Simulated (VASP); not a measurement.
# Si (Fd-3m) in VASP: G0W0 quasiparticle levels with PBE

Aim: the G0W0 quasiparticle levels of Si with PBE.

All numbers are computed with VASP 6.6.1; they aren't measurements. Logs are shortened: lines on timing, memory, paths and dates and some standing lists are left out, and cuts for length are marked.

### 1 The cell of the first run

It takes space group Fd-3m (No. 227, cubic). The conventional cell has a = 5.431 Å, b = 5.431 Å, c = 5.431 Å, α = 90.00°, β = 90.00°, γ = 90.00°. Si (site symmetry -43m) has 4 Si at 2.35 Å within 3.1 Å.

### 2 G0W0 quasiparticle levels, PBE

Contents of POSCAR:

```
Si
1.0
    0.0000000000      2.7155000000      2.7155000000
    2.7155000000      0.0000000000      2.7155000000
    2.7155000000      2.7155000000      0.0000000000
Si
2
Direct
    0.0000000000      0.0000000000      0.0000000000
    0.2500000000      0.2500000000      0.2500000000
```

Contents of INCAR.step1:

```
SYSTEM = Si
ALGO = Normal ; EDIFF = 1E-8
ENCUT = 500 ; GGA = PE
ISMEAR = 0 ; LASPH = .TRUE.
LCHARG = .FALSE. ; LREAL = .FALSE.
LWAVE = .TRUE. ; NELM = 60
PREC = Accurate ; SIGMA = 0.01
```

Contents of INCAR.step2:

```
SYSTEM = Si
ALGO = Exact ; EDIFF = 1E-8
ENCUT = 500 ; GGA = PE
ISMEAR = 0 ; ISTART = 1
LASPH = .TRUE. ; LCHARG = .FALSE.
LOPTICS = .TRUE. ; LREAL = .FALSE.
LWAVE = .TRUE. ; NBANDS = 403
NELM = 1 ; PREC = Accurate
SIGMA = 0.01
```

Contents of INCAR.step3:

```
SYSTEM = Si
ALGO = EVGW0 ; EDIFF = 1E-8
ENCUT = 500 ; ENCUTGW = 180.0
GGA = PE ; ISMEAR = 0
ISTART = 1 ; LASPH = .TRUE.
LCHARG = .FALSE. ; LREAL = .FALSE.
LWAVE = .FALSE. ; NBANDS = 403
NBANDSGW = 12 ; NELMGW = 1
NOMEGA = 48 ; PREC = Accurate
PRECFOCK = Fast ; SIGMA = 0.01
```

Contents of KPOINTS:

```
k-points
0
G
  2 2 2
  0 0 0
```

Potentials or basis: VASP PAW PBE potentials, release 64 (Si_GW).

On the command line:

```console
$ cat potpaw_PBE.64/Si_GW/POTCAR > POTCAR
$ cp INCAR.step1 INCAR
$ mpirun -np 1 vasp_std > vasp.out
$ cp INCAR.step2 INCAR
$ mpirun -np 1 vasp_std > vasp.out
$ cp INCAR.step3 INCAR
$ mpirun -np 1 vasp_std > vasp.out
```

OUTCAR:

```text
SYSTEM = Si
   EDIFF = 1E-8
   ENCUT = 500
   ENCUTGW = 180.0
   GGA = PE
   ISMEAR = 0
   ISTART = 1
   LASPH = .TRUE.
   LREAL = .FALSE.
   NELMGW = 1
   PREC = Accurate
   PRECFOCK = Fast

 ion  position               nearest neighbor table
   1  0.000  0.000  0.000-   2 2.35   2 2.35   2 2.35   2 2.35
   2  0.250  0.250  0.250-   1 2.35   1 2.35   1 2.35   1 2.35

  LATTYP: Found a face centered cubic cell.
 ALAT       =     5.4310000000

  Lattice vectors:

 A1 = (   0.0000000000,   2.7155000000,   2.7155000000)
 A2 = (   2.7155000000,   0.0000000000,   2.7155000000)
 A3 = (   2.7155000000,   2.7155000000,   0.0000000000)

Analysis of symmetry for initial positions (statically):
=====================================================================
 Subroutine PRICEL returns:
 Original cell was already a primitive cell.

 Routine SETGRP: Setting up the symmetry group for a
 face centered cubic supercell.

 Subroutine GETGRP returns: Found 48 space group operations
 (whereof 24 operations were pure point group operations)
 out of a pool of 48 trial point group operations.

The static configuration has the point symmetry T_d .
 The point group associated with its full space group is O_h .

Analysis of symmetry for dynamics (positions and initial velocities):
=====================================================================
 Subroutine PRICEL returns:
 Original cell was already a primitive cell.

 Routine SETGRP: Setting up the symmetry group for a
 face centered cubic supercell.

 Subroutine GETGRP returns: Found 48 space group operations
 (whereof 24 operations were pure point group operations)
 out of a pool of 48 trial point group operations.

The dynamic configuration has the point symmetry T_d .
 The point group associated with its full space group is O_h .

 Subroutine INISYM returns: Found 48 space group operations
[... 69 lines left out ...]
   ISPIN  =      1    spin polarized calculation?
   LNONCOLLINEAR =      F non collinear calculations
   LSORBIT =      F    spin-orbit coupling
   LASPH  =      T    aspherical Exc in radial PAW
   ENCUT  =  500.0 eV  36.75 Ry    6.06 a.u.   7.00  7.00  7.00*2*pi/ulx,y,z
   NELM   =     60;   NELMIN=  2; NELMDL=  0     # of ELM steps
   EDIFF  = 0.1E-07   stopping-criterion for ELM
   LREAL  =      F    real-space projection
   EDIFFG = 0.1E-06   stopping-criterion for IOM
   NSW    =      0    number of steps for IOM
   IBRION =     -1    ionic relax: 0-MD 1-quasi-New 2-CG
   NFREE  =      0    steps in history (QN), initial steepest desc. (CG)
   ISIF   =      0    stress and relaxation
   ISYM   =      3    0-nonsym 1-usesym 2-fastsym
   POTIM  = 0.5000    time-step for ionic-motion
   TEBEG  =    0.0;   TEEND  =   0.0 temperature during run
   PSTRESS=    0.0 pullay stress
   NELECT =       8.0000    total number of electrons
   NUPDOWN=      -1.0000    fix difference up-down
   EMIN   =  10.00;   EMAX   =-10.00  energy-range for DOS
   EFERMI =   0.00;   METHOD = LEGACY
   ISMEAR =     0;   SIGMA  =   0.01  broadening in eV -4-tet -1-fermi 0-gaus
   EFERMI_NEDOS =   21; number of points for ismear=-14 and -15
   IALGO  =     38    algorithm
   IMIX   =      4    mixing-type and parameters
     AMIX     =   0.40;   BMIX     =  1.00
     AMIX_MAG =   1.60;   BMIX_MAG =  1.00
  volume/ion in A,a.u.               =      20.02       135.13
  Fermi-wavevector in a.u.,A,eV,Ry     =   0.956999  1.808467 12.460868  0.915848
  Thomas-Fermi vector in A             =   2.085978
   LORBIT       =      0    0 simple, 1 ext, 2 COOP (PROOUT), +10 PAW based schemes
   GGA     = PE    functional components
   LHFCALC =     T    Hartree Fock is set to
   PRECFOCK=fast      Normal, Fast or Accurate (Low or Medium for compatibility)
   ENCUT4O =  -1.0   cutoff for four orbital integrals eV
   NKREDX  =     1    reduce k-point grid by
   NKREDY  =     1    reduce k-point grid by
   NKREDZ  =     1    reduce k-point grid by
   AEXX    =    1.0000 exact exchange contribution
   HFSCREEN=    0.0000 screening length (either q_TF or 0.3 A-1)
   HFSCREENC=   0.0000 screening length for correlation (either q_TF or 0.3 A-1)
   ENCUTFOCK=  -1.0 apply spherical cutoff to Coloumb kernel
   IVDW    =     0    specifies the selected vdW correction
   LEPSILON=     F    determine dielectric tensor
   LRPA    =     F    only Hartree local field effects (RPA)
   LRPAFORCE           =     F    calculate RPA forces
   ENCUTGW             = 180.0    cutoff for response function in eV
   ENCUTGWSOFT         = 144.0    soft cutoff for Coulomb kernel in GW response function in eV
   ENCUTLF             =  -1.0    cutoff for local field effects
   NELMGW              =     1    number of iterations in solving QP/BSE equation
   NELMHF              =     1    number of iterations in the inner HF iteration
   NKREDLFX            =     1    NKREDLFY  =   1   NKREDLFZ  =   1
 non-spin polarized calculation
 Gauss-broadening in eV      SIGMA  =   0.01
  energy-cutoff  :      500.00
  volume of cell :       40.05
 maximum number of plane-waves:      1034
 NGX is ok and might be reduce to    28
  NGX = 16; NGY = 16; NGZ = 16
   NGX = 13   NGY = 13   NGZ = 13
 maximum number of plane-waves:       229

 QP shifts <psi_nk| G(iteration)W_0 |psi_nk>: iteration 1
 for sc-GW calculations column KS-energies equals QP-energies in previous step
 and V_xc(KS)=  KS-energies - (<T + V_ion + V_H > + <T+V_H+V_ion>^1  + <V_x>^1)

 k-point   1 :       0.0000    0.0000    0.0000
  band No.  KS-energies  QP-energies   sigma(KS)   V_xc(KS)     V^pw_x(r,r')   Z            occupation Imag(sigma)

      1      -6.2523      -6.8438     -11.2767     -10.4223     -17.3022       0.6923       2.0000       1.1154
      2       5.7662       4.9835     -12.4782     -11.5012     -14.4069       0.8012       2.0000       0.0402
      3       5.7662       4.9835     -12.4782     -11.5012     -14.4069       0.8012       2.0000       0.0402
      4       5.7662       4.9835     -12.4782     -11.5012     -14.4069       0.8012       2.0000       0.0402
      5       8.2067       8.1530     -10.1021     -10.0346      -4.8654       0.7953       0.0000      -0.1269
      6       8.2067       8.1530     -10.1021     -10.0346      -4.8654       0.7953       0.0000      -0.1269
      7       8.2067       8.1530     -10.1021     -10.0346      -4.8654       0.7953       0.0000      -0.1269
      8       9.1468       9.2418     -10.8719     -10.9915      -4.9592       0.7944       0.0000      -0.2275
      9      13.3439      13.4902      -9.8086      -9.9966      -4.0787       0.7781       0.0000      -0.1439
     10      13.3439      13.4902      -9.8086      -9.9966      -4.0787       0.7781       0.0000      -0.1439
     11      13.7197      13.1090      -8.1340      -7.3707      -2.3010       0.8002       0.0000      -0.3075
     12      16.8538      16.3677      -8.6901      -8.0838      -2.0004       0.8018       0.0000      -0.6552
[... 20 lines left out ...]
      1      -2.0869      -2.9264     -11.9495     -10.8767     -15.9723       0.7826       2.0000       0.5106
      2      -2.0869      -2.9264     -11.9495     -10.8767     -15.9723       0.7826       2.0000       0.5106
      3       2.8486       2.0879     -11.6182     -10.6595     -14.0058       0.7935       2.0000       0.1032
      4       2.8486       2.0879     -11.6182     -10.6595     -14.0058       0.7935       2.0000       0.1032
      5       6.3629       6.1232      -9.0921      -8.7948      -4.1873       0.8064       0.0000      -0.0961
      6       6.3629       6.1232      -9.0921      -8.7948      -4.1873       0.8064       0.0000      -0.0961
      7      15.8158      15.9443     -10.5394     -10.7100      -3.6953       0.7538       0.0000      -0.4622
      8      15.8158      15.9443     -10.5394     -10.7100      -3.6953       0.7538       0.0000      -0.4622
      9      16.7051      16.6811     -10.5731     -10.5429      -4.2516       0.7985       0.0000      -0.4067
     10      16.7051      16.6811     -10.5731     -10.5429      -4.2516       0.7985       0.0000      -0.4067
     11      18.1509      18.1793     -10.0781     -10.1130      -3.3531       0.8135       0.0000      -0.6117
     12      18.1509      18.1793     -10.0781     -10.1130      -3.3531       0.8135       0.0000      -0.6117
```

OUTCAR.step2:

```text
SYSTEM = Si
   EDIFF = 1E-8
   ENCUT = 500
   GGA = PE
[... 592 lines left out ...]
  --------------------------------------------------------------------------------------------------------------
     0.00000    60.22670    60.22670    60.22670     0.00000    -0.00000    -0.00000
     3.21409    16.19337    16.19337    16.19337     0.00000     0.00000     0.00000
     6.42819   -17.01289   -17.01289   -17.01289     0.00000     0.00000     0.00000
     9.64228    -6.18854    -6.18854    -6.18854     0.00000     0.00000     0.00000
    12.85638    -3.42018    -3.42018    -3.42018    -0.00000     0.00000     0.00000
    16.07047    -1.51233    -1.51233    -1.51233     0.00000     0.00000     0.00000
[... 92 lines left out ...]
   314.98125     0.99365     0.99365     0.99365    -0.00000     0.00000     0.00000
   318.19535     0.99378     0.99378     0.99378    -0.00000     0.00000     0.00000
```

Wall time 66 s (1 thread of Intel Xeon 8259CL, shared host); peak memory 0.27 GiB.

Results:

* Quasiparticle gap: 1.14 eV
* Least direct quasiparticle gap: 3.17 eV
* Band gap of the starting levels on the mesh: 0.60 eV
* Least direct gap of the starting levels on the mesh: 2.44 eV

Caveat: the k points lie up to 1.00 Å⁻¹ apart; screening cutoff and mesh are small and nothing is extrapolated, so the quasiparticle values aren't converged.

Refining the calculation:

The output of the VASP run above holds a warning:

```
Automatic setting of frequency mesh for GW failed. Frequency mesh
properly not suitable for determining QP energies. Consider
increasing number of kpoints.
```

The frequency grid, with NOMEGA = 48 and OMEGAMAX left to VASP, is too coarse for a Kohn–Sham gap of 0.60 eV. The warning speaks of k-points, but it appears when OMEGAMAX/NOMEGA is more than about half the Kohn–Sham gap, and a denser frequency grid ends it on the same k mesh.

So the calculation was run again with these lines in the INCAR, all else as before:

```
NOMEGA = 112
OMEGAMAX = 30
```

The warning no longer appears. A third run, with NOMEGA = 208, tests whether that is enough.

|  | first run | second run | third run |
| --- | --- | --- | --- |
| quasiparticle gap (eV) | 1.14 | 1.09 | 1.15 |
| least direct quasiparticle gap (eV) | 3.17 | 3.12 | 3.21 |

The gap is not yet settled: the two finer grids differ by 0.06 eV. VASP's default broadening (CSHIFT) shrinks with the grid's spacing, so finer grids also sharpen the poles, and the three values, 1.09 to 1.15 eV, show the uncertainty from this source. The k mesh, the bands and the response cutoff are unchanged, so this says nothing about their convergence.

All runs used VASP 6.6.1, the later ones in a build with local bug fixes that don't change this comparison. The second took 39 s on one core of an Intel Xeon Platinum 8375C, on a shared host.
